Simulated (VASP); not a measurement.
# CdS (P6_3mc) in VASP: dielectric tensor with r2SCAN

Aim: the dielectric tensor of CdS with r2SCAN.

Everything below comes from runs of VASP 6.6.1. Logs are shortened: lines on timing, memory, paths and dates and some standing lists are left out, and cuts for length are marked.

## 1. The cell of the first run

It takes space group P6_3mc (No. 186, hexagonal). Conventional cell: a = 4.123 Å, b = 4.123 Å, c = 6.698 Å, α = 90.00°, β = 90.00°, γ = 120.00°. Cd (site symmetry 3m) has 4 S at 2.52 Å within 3.3 Å. Within 3.3 Å of S (site symmetry 3m) lie 4 Cd at 2.52 Å.

## 2. Dielectric tensor, r2SCAN (strain -1.0%)

INCAR

```
SYSTEM = CdS
ALGO = Normal
EDIFF = 1E-8
ENCUT = 440
GGA_COMPAT = .FALSE.
ISIF = 2
ISMEAR = 0
KPAR = 8
LASPH = .TRUE.
LCALCEPS = .TRUE.
LCHARG = .FALSE.
LMIXTAU = .TRUE.
LREAL = .FALSE.
LWAVE = .FALSE.
METAGGA = R2SCAN
NELM = 120
PREC = Accurate
SIGMA = 0.01
```

KPOINTS

```
k-points
0
G
  6 6 4
  0 0 0
```

POSCAR

```
CdS
1.0
    4.1229552699      0.0000000000      0.0000000000
   -2.0614776350      3.5705840024      0.0000000000
    0.0000000000      0.0000000000      6.6983503851
Cd S
2 2
Direct
    0.3333333333      0.6666666667     -0.0009631164
    0.6666666667      0.3333333333      0.4990368836
    0.3333333333      0.6666666667      0.3759631164
    0.6666666667      0.3333333333      0.8759631164
```

Potentials or basis: VASP PAW PBE potentials, release 64 (Cd, S).

The run is started by

```console
$ cat potpaw_PBE.64/Cd/POTCAR potpaw_PBE.64/S/POTCAR > POTCAR
$ mpirun -np 8 vasp_std > vasp.out
```

OUTCAR:

```text
SYSTEM = CdS
   EDIFF = 1E-8
   ENCUT = 440
   ISIF = 2
   ISMEAR = 0
   LASPH = .TRUE.
   LREAL = .FALSE.
   METAGGA = R2SCAN
   NELM = 120
   PREC = Accurate

 ion  position               nearest neighbor table
   1  0.333  0.667  0.999-   4 2.52   4 2.52   4 2.52   3 2.52
   2  0.667  0.333  0.499-   3 2.52   3 2.52   3 2.52   4 2.52
   3  0.333  0.667  0.376-   2 2.52   2 2.52   2 2.52   1 2.52
   4  0.667  0.333  0.876-   1 2.52   1 2.52   1 2.52   2 2.52

  LATTYP: Found a hexagonal cell.
 ALAT       =     4.1229552699
 C/A-ratio  =     1.6246478428

  Lattice vectors:

 A1 = (   4.1229552699,   0.0000000000,   0.0000000000)
 A2 = (  -2.0614776350,   3.5705840024,   0.0000000000)
 A3 = (   0.0000000000,   0.0000000000,   6.6983503851)

Analysis of symmetry for initial positions (statically):
=====================================================================
 Subroutine PRICEL returns:
 Original cell was already a primitive cell.

 Routine SETGRP: Setting up the symmetry group for a
 hexagonal supercell.

 Subroutine GETGRP returns: Found 12 space group operations
 (whereof  6 operations were pure point group operations)
 out of a pool of 24 trial point group operations.

The static configuration has the point symmetry C_3v.
 The point group associated with its full space group is C_6v.

Analysis of symmetry for dynamics (positions and initial velocities):
=====================================================================
 Subroutine PRICEL returns:
 Original cell was already a primitive cell.

 Routine SETGRP: Setting up the symmetry group for a
 hexagonal supercell.

 Subroutine GETGRP returns: Found 12 space group operations
 (whereof  6 operations were pure point group operations)
 out of a pool of 24 trial point group operations.

The dynamic configuration has the point symmetry C_3v.
 The point group associated with its full space group is C_6v.

 Subroutine INISYM returns: Found 12 space group operations
 (whereof  6 operations are pure point group operations),
 and found     1 'primitive' translations

----------------------------------------------------------------------------------------

                                     Primitive cell

  volume of cell :      98.6088

  direct lattice vectors                    reciprocal lattice vectors
     4.122955270  0.000000000  0.000000000     0.242544470  0.140033115  0.000000000
    -2.061477635  3.570584002  0.000000000     0.000000000  0.280066230  0.000000000
     0.000000000  0.000000000  6.698350385     0.000000000  0.000000000  0.149290488

  length of vectors
     4.122955270  4.122955270  6.698350385     0.280066230  0.280066230  0.149290488

  position of ions in fractional coordinates (direct lattice)
     0.333333333  0.666666667  0.999036884
     0.666666667  0.333333333  0.499036884
     0.333333333  0.666666667  0.375963116
     0.666666667  0.333333333  0.875963116

  ion indices of the primitive-cell ions
   primitive index   ion index
                 1           1
                 2           2
                 3           3
                 4           4

----------------------------------------------------------------------------------------

 KPOINTS: k-points

Automatic generation of k-mesh.
 Grid dimensions read from file:
 generate k-points for:    6    6    4

 Generating k-lattice:

  Cartesian coordinates                     Fractional coordinates (reciprocal lattice)
     0.040424078  0.023338852  0.000000000     0.166666667 -0.000000000  0.000000000
     0.000000000  0.046677705  0.000000000     0.000000000  0.166666667  0.000000000
     0.000000000  0.000000000  0.037322622     0.000000000  0.000000000  0.250000000

  Length of vectors
     0.046677705  0.046677705  0.037322622

[... 38 lines left out ...]
   NGXF,Y,Z  is equivalent  to a cutoff of  22.58, 22.58, 23.83 a.u.
 SYSTEM =  CdS
   PREC   = accura    normal or accurate (medium, high low for compatibility)
   ISTART =      0    job   : 0-new  1-cont  2-samecut
   ICHARG =      2    charge: 1-file 2-atom 10-const
   ISPIN  =      1    spin polarized calculation?
   LNONCOLLINEAR =      F non collinear calculations
   LSORBIT =      F    spin-orbit coupling
   LASPH  =      T    aspherical Exc in radial PAW
   ENCUT  =  440.0 eV  32.34 Ry    5.69 a.u.   7.05  7.05 11.46*2*pi/ulx,y,z
   NELM   =    120;   NELMIN=  2; NELMDL= -5     # of ELM steps
   EDIFF  = 0.1E-07   stopping-criterion for ELM
   LREAL  =      F    real-space projection
   EDIFFG = 0.1E-06   stopping-criterion for IOM
   NSW    =      0    number of steps for IOM
   IBRION =     -1    ionic relax: 0-MD 1-quasi-New 2-CG
   NFREE  =      0    steps in history (QN), initial steepest desc. (CG)
   ISIF   =      2    stress and relaxation
   ISYM   =      2    0-nonsym 1-usesym 2-fastsym
   POTIM  = 0.5000    time-step for ionic-motion
   TEBEG  =    0.0;   TEEND  =   0.0 temperature during run
   PSTRESS=    0.0 pullay stress
   NELECT =      36.0000    total number of electrons
   NUPDOWN=      -1.0000    fix difference up-down
   EMIN   =  10.00;   EMAX   =-10.00  energy-range for DOS
   EFERMI =   0.00;   METHOD = LEGACY
   ISMEAR =     0;   SIGMA  =   0.01  broadening in eV -4-tet -1-fermi 0-gaus
   EFERMI_NEDOS =   21; number of points for ismear=-14 and -15
   IALGO  =     38    algorithm
   IMIX   =      4    mixing-type and parameters
     AMIX     =   0.40;   BMIX     =  1.00
     AMIX_MAG =   1.60;   BMIX_MAG =  1.00
  volume/ion in A,a.u.               =      24.65       166.36
  Fermi-wavevector in a.u.,A,eV,Ry     =   1.170048  2.211070 18.626550  1.369013
  Thomas-Fermi vector in A             =   2.306512
   LORBIT       =      0    0 simple, 1 ext, 2 COOP (PROOUT), +10 PAW based schemes
   METAGGA = R2SCAN    functional components
   LHFCALC =     F    Hartree Fock is set to
   AEXX    =    0.0000 exact exchange contribution
   IVDW    =     0    specifies the selected vdW correction
   LEPSILON=     F    determine dielectric tensor
   LRPA    =     F    only Hartree local field effects (RPA)
   LRPA       =     F
 non-spin polarized calculation
 Gauss-broadening in eV      SIGMA  =   0.01
  energy-cutoff  :      440.00
  volume of cell :       98.61
 maximum number of plane-waves:      2074
   NGX = 15   NGY = 15   NGZ = 23

 Total electronic dipole moment: p[elc]=(    -0.00001     0.02335    -6.68945 ) |e| Angst

 Total electronic dipole moment: p[elc]=(     0.00000     0.00000    -6.68945 ) |e| Angst

 number of electron      36.0000026 magnetization

 Free energy of the ion-electron system (eV)
  ---------------------------------------------------
  ext. energy  EPLUGINS =         0.00000000
  ---------------------------------------------------
  free energy    TOTEN  =       -59.28790937 eV

  energy without entropy =      -59.28790937  energy(sigma->0) =      -59.28790937

 E-fermi :   1.1441     XC(G=0):  -9.7582

 val. band max:        1.1020898727   @ k =   0.0000   0.0000   0.0000
 cond. band min:   10000.0000000000   @ k =   0.0000   0.0000   0.0000
 fundamental gap:   9998.8979101273
 Fermi energy:         1.1440745169

 k-point     1 :       0.0000    0.0000    0.0000
  band No.  band energies     occupation
      1     -11.8163      2.00000
      2     -11.3739      2.00000
      3      -6.8638      2.00000
      4      -6.8591      2.00000
      5      -6.8591      2.00000
      6      -6.7658      2.00000
[... 589 lines left out ...]
     21   10000.0000      0.00000
     22   10000.0000      0.00000

 [... further k-points ...]

------------------------ aborting loop because EDIFF is reached ----------------------------------------

            Ionic dipole moment: p[ion]=(     0.00000     0.00000    50.16021 ) |e| Angst

 Total electronic dipole moment: p[elc]=(    -0.00000    -0.00000    -6.66547 ) |e| Angst

 MACROSCOPIC STATIC DIELECTRIC TENSOR (including local field effects)
 ------------------------------------------------------
           5.285720    -0.000000    -0.000000
          -0.000000     5.285720     0.000000
           0.000000     0.000000     5.399999
 ------------------------------------------------------

 PIEZOELECTRIC TENSOR (including local field effects) (e Angst)
          XX          YY          ZZ          XY          YZ          ZX
  --------------------------------------------------------------------------------
  x     0.00000     0.00000     0.00000     0.00000    -0.00000     1.95225
  y    -0.00000    -0.00000     0.00000     0.00000     1.95225    -0.00000
  z     1.92329     1.92329    -3.96152    -0.00000     0.00000     0.00000

 PIEZOELECTRIC TENSOR (including local field effects) (C/m^2)
          XX          YY          ZZ          XY          YZ          ZX
  --------------------------------------------------------------------------------
  x     0.00000     0.00000     0.00000     0.00000    -0.00000     0.31720
  y    -0.00000    -0.00000     0.00000     0.00000     0.31720    -0.00000
  z     0.31249     0.31249    -0.64366    -0.00000     0.00000     0.00000

 BORN EFFECTIVE CHARGES (including local field effects) (in |e|, cummulative output)
 ---------------------------------------------------------------------------------
 ion    1
    1     2.11068    -0.00000     0.00000
    2    -0.00000     2.11068    -0.00000
    3    -0.00000     0.00000     2.18897
 ion    2
    1     2.11068    -0.00000     0.00000
    2    -0.00000     2.11068     0.00000
    3     0.00000    -0.00000     2.18897
 ion    3
    1    -2.11068     0.00000     0.00000
    2     0.00000    -2.11068    -0.00000
    3    -0.00000    -0.00000    -2.18897
 ion    4
    1    -2.11068     0.00000     0.00000
    2     0.00000    -2.11068    -0.00000
    3     0.00000     0.00000    -2.18897

  FORCE on cell =-STRESS in cart. coord.  units (eV):
  Direction    XX          YY          ZZ          XY          YZ          ZX
  --------------------------------------------------------------------------------------
  -------------------------------------------------------------------------------------
  Total        1.2891729      1.2891729      1.2961390     -0.0000000      0.0000000      0.0000000
  in kB       20.9462370     20.9462370     21.0594210     -0.0000000      0.0000000      0.0000000
  external PRESSURE =      20.9839650 kB  Pullay stress =       0.0000000 kB

 VOLUME and BASIS-vectors are now :
 -----------------------------------------------------------------------------
  energy-cutoff  :      440.00
  volume of cell :       98.61
      direct lattice vectors                 reciprocal lattice vectors
     4.122955270  0.000000000  0.000000000     0.242544470  0.140033115  0.000000000
    -2.061477635  3.570584002  0.000000000     0.000000000  0.280066230  0.000000000
     0.000000000  0.000000000  6.698350385     0.000000000  0.000000000  0.149290488

 POSITION                                       TOTAL-FORCE (eV/Angst)
 -----------------------------------------------------------------------------------
     -0.00000      2.38039      6.69190         0.000000     -0.000000      0.003004
      2.06148      1.19019      3.34272        -0.000000     -0.000000      0.003004
     -0.00000      2.38039      2.51833         0.000000     -0.000000     -0.003004
      2.06148      1.19019      5.86751        -0.000000      0.000000     -0.003004
 -----------------------------------------------------------------------------------
    total drift:                                0.000000      0.000001      0.007168

  FREE ENERGIE OF THE ION-ELECTRON SYSTEM (eV)
  ---------------------------------------------------
  free  energy   TOTEN  =       -59.2879093713 eV

  energy  without entropy=      -59.2879093713  energy(sigma->0) =      -59.28790937
```

Run time: 14 min. Hardware: 8 MPI ranks of AMD EPYC 7R13 (Zen 3), shared host; peak memory 0.6 GiB.

What came out:

```
Band gap on the k mesh                  : 1.70 eV
Electronic dielectric tensor (diagonal) : 5.29, 5.29, 5.40
Born charges (mean of the diagonal)     : Cd +2.14; S -2.14 e
```

Levels at points of the mesh, in eV from the valence-band top:
```tsv
k point	band 15	band 16	band 17	band 18	band 19	band 20	band 21	band 22
(0.00, 0.00, 0.00)	-0.79	-0.04	0.00	0.00	1.70	3.26	6.98	6.98
(0.50, 0.00, 0.00)	-2.74	-1.96	-1.34	-0.79	4.22	4.25	5.41	6.96
(0.00, 0.00, 0.50)	-0.41	-0.41	-0.41	-0.41	3.34	3.34	6.66	6.66
(0.50, 0.00, 0.50)	-1.40	-1.40	-1.37	-1.37	3.89	3.89	5.81	5.81
```

Electronic dielectric tensor:
```
5.29 0.00 0.00
0.00 5.29 0.00
0.00 0.00 5.40
```

Born effective charge tensors (e):
atom 1, Cd
```
2.11 0.00 0.00
0.00 2.11 0.00
0.00 0.00 2.19
```
atom 2, Cd
```
2.11 0.00 0.00
0.00 2.11 0.00
0.00 0.00 2.19
```
atom 3, S
```
-2.11  0.00  0.00
 0.00 -2.11  0.00
 0.00  0.00 -2.19
```
atom 4, S
```
-2.11  0.00  0.00
 0.00 -2.11  0.00
 0.00  0.00 -2.19
```

Dipole moments of the cell (e·Å, modulo the quantum; the electronic one includes what the last applied field induces): ionic 0.000, 0.000, 50.160; electronic 0.000, 0.000, -6.665

Caveat: the cell differs from its parent crystal (strain -1.0%); the PAW data sets were made with another functional, which shifts forces and pressure a little.

Where the log of VASP gives a gap of about 10000 eV, its empty bands hold a placeholder energy. The results here don't use that gap.

Checking the settings:

The output of the VASP run above holds a warning:

```
One or more components of EFIELD_PEAD are too large for comfort. In
all probability, you are too near to the onset of Zener tunneling.
Possible SOLUTIONS:
) Choose a smaller electric field.
) Use a less dense grid of k-points.
```

The finite field is too strong for this gap and k mesh. Near the onset of Zener tunnelling the polarised state is no longer stable, and the response needn't be linear. A weaker field also needs a tight EDIFF, as the signal shrinks with it.

The run was repeated with this line in the INCAR, and nothing else changed:

```
EFIELD_PEAD = 0.002 0.002 0.002
```

The warning no longer appears.

|  | first run | second run |
| --- | --- | --- |
| electronic dielectric constant, mean of the diagonal | 5.32 | 5.33 |
| largest Born charge in size, mean of the diagonal (e) | 2.14 | 2.22 |

With the change the largest Born charge rises by 0.08 e. The weaker field's signal is nearer the noise of the electronic convergence, so the difference is a guide to the uncertainty rather than a correction.

Both runs used VASP 6.6.1, the later one in a build with local bug fixes that don't change this comparison. The second took 17 min on one core of an Intel Xeon 6975P-C, on a shared host.
